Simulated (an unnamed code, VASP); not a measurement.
# W2N in two plane-wave programs, part 2 of 2

Aim: how closely do two programs agree when they are given the same cell, functional and k mesh? The cell is taken from a series of runs on this material, whose earlier steps may have relaxed, scaled, displaced or heated it; both programs get it as it stands.

VASP 6.6.1 and the unnamed code.

So far: The structure; VASP: zone-centre phonons, PBE.

## 3. The unnamed code: zone-centre phonons, PBE

Level of this step: the unnamed code beside VASP: Kohn-Sham DFT, plane waves, PBE (unnamed code).

The unnamed code runs on its PAW soft_1 files.

The same cell, functional, mesh and smearing now go to the unnamed code, which takes its cutoff from its data sets.

File input.yaml:

```yaml
crystal:
  lattice:
    - [2.7796736243, 0.0, 0.0]
    - [-1.3898368121, 2.3831952931, 0.0]
    - [0.0, 0.0, 29.6237063742]
  atoms:
    - { symbol: "N", position: [0.0, 0.0, 0.3375674831] }
    - { symbol: W, position: [0.3341935725, 0.6683871449, 0.3870262911] }
    - { symbol: W, position: [0.6658064275, 0.3316128551, 0.2881086751] }
  periodic: [true, true, false]
kpoints:
  mp_grid: { grid: [18, 18, 1] }
hamiltonian:
  xc: pbe
  pseudopotentials: { kind: paw, paw: { folder: soft_1 } }
scf:
  occupations: { method: methfessel_paxton, width: 0.2 }
output:
  eigenvalues: true
phonons:
  method: dfpt
```

On the command line:

```sh
> dft run input.yaml --threads 4 --pin off --max-ram 16384MiB --backend cpu --events-out ev --progress --plain --runs-dir out
```

Numbers of over 12 decimals in the logs are rounded to 6 here.

The log of the run:

```text
Warning: crystal.symmetry: narrowed to the stabiliser of the run's FFT grids — unitary ops 4 → 2. A phonons.method: dfpt run fills in the rows of the dynamical matrix that it does not solve by its symmetry operations, which is exact only for operations that map its FFT grids onto themselves: filled in by any other, the frequencies could depend on the order in which like atoms are typed, or, by more than the grids' own error, on where the crystal sits among the grids' points. Excluded: 2 operations. The run can therefore solve more perturbations, solve them on more k-points, or both, and cost more. [rest of the remark cut]
Engine: dft, aarch64-unknown-linux-gnu
Pseudopotentials: kind: paw
Pseudopotential: N, paw, valence charge 5, recommended cutoff 420 eV (normal), soft_1/N.paw
Pseudopotential: W, paw, valence charge 14, recommended cutoff 420 eV (normal), soft_1/W.paw
Functional definition: PBE
  parameter kappa = 0.804
  parameter beta = 0.066725
  exchange = pbe_x(kappa = kappa, mu = beta*pi^2/3)
  correlation = pbe_c(beta = beta)
Crystal: 3 atoms, lattice volume = 196.242 Å³
Basis set: ecut = 420 eV, 3845 PW (Γ), exchange–correlation on 40×40×400 points (8 copies of the dense FFT grid, shifted against one another)
Bands: 21, of which v1, the nominal top of the filled ones, is band 17 counted from 1 (16 counted from 0)
Symmetry: 4 space group operations
k-points: 91 of 324 (irreducible under 2 space group operations, time reversal used)
Non-local potential: N, projectors of the file, l = 0: 2, l = 1: 2, l = 2: 1
Non-local potential: W, projectors of the file, l = 0: 3, l = 1: 2, l = 2: 2, l = 3: 1
PAW form: soft (Blöchl's): semilocal exchange-correlation on the pseudo side does not see the compensation charge
PAW one-centre angular grid: N, 110 points (default); XC on 64 Gauss nodes
PAW one-centre angular grid: W, 590 points (default); XC on 64 Gauss nodes
Initial density: superposition of atomic densities (neutral atoms: chi_scale 0, normalization atom)
Initial wavefunctions: pseudopotential atomic-orbital guess
Functional: x = pbe(κ = 0.804, μ = 0.219515), c = pbe(β = 0.066725)
SCF iter   1: F=—  HF=-21154.808584 eV  |F-HF|=—  |Δ(HF+E_count)|=         —  Δρ=5.48e-2  dr2=7.88e0  ethr=3.10e-3  ⟨swp⟩=11.7  Hψ=15961  notcnv=0
preconditioner: auto → LDOS  [metal: Δε(μ)=0.057 eV  Ē_g=8.270 eV  σ=0.200 eV  W_gap=0.24  n_scr=18 (ndim 8)  ℏωp=10.9 eV  f_vac=0.737  D(μ)=2.23/eV (n_scr^D=12)  β→1.0]
SCF iter   2: F=—  HF=-21153.192472 eV  |F-HF|=—  |Δ(HF+E_count)|=    1.62e0  S|Δr|=    0.00e0  Δρ=2.41e-2  dr2=8.32e-1  ethr=3.10e-3  ⟨swp⟩=4.2  Hψ=6347  notcnv=0  defer=23
SCF iter   3: F=—  HF=-21152.961215 eV  |F-HF|=—  |Δ(HF+E_count)|=   2.31e-1  S|Δr|=    0.00e0  Δρ=4.37e-3  dr2=4.16e-2  ethr=2.52e-3  ⟨swp⟩=3.3  Hψ=5060  notcnv=0
SCF iter   4: F=—  HF=-21152.960741 eV  |F-HF|=—  |Δ(HF+E_count)|=   4.74e-4  S|Δr|=    0.00e0  Δρ=1.50e-3  dr2=7.96e-3  ethr=1.26e-4  ⟨swp⟩=3.3  Hψ=4156  notcnv=0
SCF iter   5: F=—  HF=-21152.959460 eV  |F-HF|=—  |Δ(HF+E_count)|=   1.28e-3  S|Δr|=    0.00e0  Δρ=4.51e-4  dr2=3.74e-4  ethr=2.41e-5  ⟨swp⟩=3.9  Hψ=4493  notcnv=0
SCF iter   6: F=—  HF=-21152.959600 eV  |F-HF|=—  |Δ(HF+E_count)|=   1.40e-4  S|Δr|=    0.00e0  Δρ=1.23e-4  dr2=6.29e-5  ethr=1.13e-6  ⟨swp⟩=3.9  Hψ=4678  notcnv=0
SCF iter   7: F=—  HF=-21152.959621 eV  |F-HF|=—  |Δ(HF+E_count)|=   2.12e-5  S|Δr|=    0.00e0  Δρ=3.65e-5  dr2=5.36e-6  ethr=1.91e-7  ⟨swp⟩=3.8  Hψ=3742  notcnv=0
SCF iter   8: F=—  HF=-21152.959618 eV  |F-HF|=—  |Δ(HF+E_count)|=   3.18e-6  S|Δr|=    0.00e0  Δρ=9.62e-6  dr2=2.28e-7  ethr=1.62e-8  ⟨swp⟩=3.8  Hψ=4595  notcnv=0
SCF iter   9: F=—  HF=-21152.959599 eV  |F-HF|=—  |Δ(HF+E_count)|=   1.88e-5  S|Δr|=    0.00e0  Δρ=1.89e-6  dr2=1.56e-8  ethr=6.92e-10  ⟨swp⟩=3.9  Hψ=4414  notcnv=0
SCF iter  10: F=—  HF=-21152.959599 eV  |F-HF|=—  |Δ(HF+E_count)|=   2.10e-8  S|Δr|=    0.00e0  Δρ=4.42e-7  dr2=2.88e-10  ethr=4.72e-11  ⟨swp⟩=4.3  Hψ=4632  notcnv=0
SCF iter  11: F=—  HF=-21152.959599 eV  |F-HF|=—  |Δ(HF+E_count)|=   4.51e-9  S|Δr|=    0.00e0  Δρ=1.04e-7  dr2=1.37e-11  ethr=1.00e-12  ⟨swp⟩=4.3  Hψ=5019  notcnv=0
SCF iter  12: F=-21152.959599 eV  HF=-21152.959599 eV  |F-HF|=6.18e-11  |Δ(HF+E_count)|=  2.22e-10  S|Δr|=    0.00e0  Δρ=1.81e-8  dr2=4.12e-13  ethr=1.00e-12  ⟨swp⟩=15.7  Hψ=16212  notcnv=0
SCF 1 converged in 12 iterations: F = -21152.959599 eV  dr2 = 4.12e-13
  greatest PAW one-centre occupation: 0.999 electrons in one spin orbital (limit 2), on the W atom at site 2 (counted from 0), in its partial waves of l = 0
DFPT response loops at Γ: preconditioner auto → none (partly filled bands, converged f_vac=0.740); β = 0.50; Broyden in place of MSR1
SCF converged after 12 iterations
Stability not checked: this state was not tested for a lower state beside it, because cold or Methfessel-Paxton smearing, or corrected tetrahedra, fill the levels in a way that the test cannot read (fill_not_monotonic; see scf.lower_state_search)
Free energy (F): -21152.959599 eV
Harris-Foulkes:  -21152.959599 eV  (|F-HF|=6.18e-11)
Internal energy: -21152.960978 eV  (E = F + TS)
E sigma→0 (E₀):  -21152.959944 eV
Entropy (-TS):   0.001379 eV (0.460 meV/atom)
Fermi energy:    -5.317682 eV
--- Per-component energies (eV) ---
  E_band       = -1032.148629
  E_kinetic    = 970.584268
  E_local      = -86977.267215  (includes V_loc(G=0)·N_el)
  E_nonlocal   = -15.124952
  E_hartree    = 42934.346373
  E_xc         = -592.137079
  E_vxc        = -534.493411  (∫ρ·V_xc dr)
  E_paw        = -17283.453733  (= ΣΔE_a)
  E_vpaw       = -344.541164  (= ΣTr[D̂ρ^β])
  E_aug_tail   = 0.001121  (compensation charges beyond the density's cutoff)
  E_ewald      = 39810.090238
  E_smearing   = 0.001379  (= −TS)
  E_closure    = -0.000000  (closes the sum)
  Σ components = -21152.959599   (vs F -21152.959599, Δ=0.00e0)
--- Band table (eV; the first three rows and the last of 91) ---
  k-point 0: bands = [... 13 lower, -6.7079, -6.6060, -6.5184, -6.4257, -6.1871, -4.7235, -4.5319, -3.5579]
  k-point 1: bands = [... 13 lower, -6.9831, -6.6145, -6.5543, -6.3009, -6.0087, -4.7458, -4.6833, -3.4913]
  k-point 2: bands = [... 13 lower, -7.5507, -6.7263, -6.4351, -5.9312, -5.8503, -4.9305, -4.7299, -3.3715]
  k-point 90: bands = [... 13 lower, -7.2813, -7.0898, -6.6660, -5.1801, -4.0825, -3.6102, -2.2560, -1.9702]
--- Phonons (Γ-DFPT): 9 representative perturbations + reference, on 91 of 324 k-points (Σ response iterations 47) ---
  ASR residual: 4.026e-5 → 0.000e0 eV/Å²; symmetrization residual: 4.919e-6 eV/Å²
  The last average, over the group as it would stand without the narrowing to the FFT grids, took up to 1.005e-6 eV/Å² of the zone centre's force constants
  ASR residual per site (eV/Å²): 4.03e-5 3.24e-5 3.05e-5
  Γ frequencies (cm⁻¹): 0.00 0.00 0.00 86.90 89.50 151.38 311.95 315.79 568.09
  non-analytic LO–TO correction: not included (Born effective charges unavailable; polar crystals: no LO–TO splitting at Γ)
```

The job ended after 2.4 min (4 threads of Arm Neoverse V1, shared host; peak memory 1.3 GiB).

Reading the cycles: dr2 is the Hartree energy of the density residual (eV), the measure of convergence; HF is the Harris–Foulkes estimate of the energy, which meets the free energy F at convergence.

## 4. Side by side

Known differences besides the potentials themselves: the unnamed code cuts the interaction across the vacuum, VASP repeats the sheet with a dipole correction (LDIPOL); the data sets hold 33 valence electrons in the unnamed code (on its PAW soft_1 files) and 17 in VASP; the cutoff is 420 eV in the unnamed code and 600 eV in VASP. Total energies have different zeros and are not compared.

Compared:

```tsv
quantity	unnamed code	VASP	difference
frequency 1 of the sorted lists (cm⁻¹)	0.0	-41.2	+41.2
```

That frequency is where the two lists differ most. Here are all the zone-centre modes by rising frequency (cm⁻¹; imaginary ones negative). Three are rigid translations and should lie at zero:

```tsv
program	modes
unnamed code	0.0, 0.0, 0.0, 86.9, 89.5, 151.4, 311.9, 315.8, 568.1
VASP	-41.2, -0.2, -0.1, 89.0, 91.5, 153.7, 325.2, 329.2, 531.7
```

Not compared: the zone-centre modes one by one (VASP has an acoustic mode far from zero). Where the cell holds vacuum, a pressure given here is an average over it and none of the material.

## 5. Outcome

```json
{
  "difference in frequency 1 of the sorted lists (zone-centre phonons, PBE)": "41 cm⁻¹"
}
```

**Reading.** The difference in frequency 1 of the sorted lists is 41 cm⁻¹ (zone-centre phonons, PBE). The data sets hold unlike numbers of valence electrons (33 in the unnamed code and 17 in VASP), so part of the differences may come from the potentials. What causes the difference of the zone-centre phonons, PBE pair stays open here. How closely two codes agree says nothing of how well the functional describes the real material.

## A fault in the set-up: the dipole correction in a response run

The run discussed here is shown in an earlier part, not in this one.

The input of VASP's phonon run of W2N at PBE combines linear response (IBRION = 8) with the dipole correction (LDIPOL). VASP doesn't warn of that, but in this version the combination can spoil the modes that move atoms along the normal. The modes show it: a free slab can be moved in any direction at no cost, so three of them must be zero, yet only two lie within 10 cm⁻¹ of zero.

The rerun leaves the dipole correction out. Changes to INCAR:

```diff
-LDIPOL = .TRUE.
-IDIPOL = 3
-DIPOL = 0.5 0.5 0.338
-LVHAR = .TRUE.
-KPAR = 2
+KPAR = 8
```

KPAR shares the k points among the ranks. Before and after:

| run | LDIPOL |
| --- | --- |
| first run | on |
| rerun | off |
| finite displacements | on |

The modes in cm⁻¹, with imaginary ones negative and each column sorted, so that a row need not be the same vibration throughout:

| no. | first run | rerun | finite displacements | unnamed code, unchanged |
| --- | --- | --- | --- | --- |
| 1 | -41.2 | -0.3 | -0.1 | 0.0 |
| 2 | -0.2 | -0.1 | -0.1 | 0.0 |
| 3 | -0.1 | -0.1 | -0.1 | 0.0 |
| 4 | 89.0 | 89.0 | 88.9 | 86.9 |
| 5 | 91.5 | 91.5 | 91.4 | 89.5 |
| 6 | 153.7 | 153.7 | 153.7 | 151.4 |
| 7 | 325.2 | 325.2 | 324.9 | 311.9 |
| 8 | 329.2 | 329.2 | 329.0 | 315.8 |
| 9 | 531.7 | 583.6 | 584.0 | 568.1 |

Finite displacements (IBRION = 6) are an independent check, and do work with the dipole correction. Row by row, the rerun and that check differ by at most 0.5 cm⁻¹. Differences are taken before rounding. The first run was on 2 MPI ranks of AMD EPYC 9R45 (Zen 5), shared host. The new runs used another build of VASP 6.6.1, on 8 MPI ranks of AMD EPYC (Zen 3) in a virtual machine, shared host.

Row by row, the first run and the rerun differ most at no. 1 (-41.2 against -0.3 cm⁻¹) and no. 9 (531.7 against 583.6 cm⁻¹). Row by row, the rerun and the unnamed code differ most at no. 7 (325.2 against 311.9 cm⁻¹), no. 8 (329.2 against 315.8 cm⁻¹) and no. 9 (583.6 against 568.1 cm⁻¹). These values supersede the first ones. Other numbers and conclusions above still rest on the first settings, and may be off too.

[Lines on the potential files, build, host, timing and source positions are cut from VASP's logs without a mark.]

[Logs are printed without paths, hosts, clocks, repeated set-up lines and the standing remarks that a program may print on its own settings, such as how far it seeks lower states.]

[Hosts, paths, dates, database ids (printed as entryN), source tags and the programs' standing remarks are cut or masked in the printed files.]

[VASP runs that did not converge can be left out without a line of their own.]
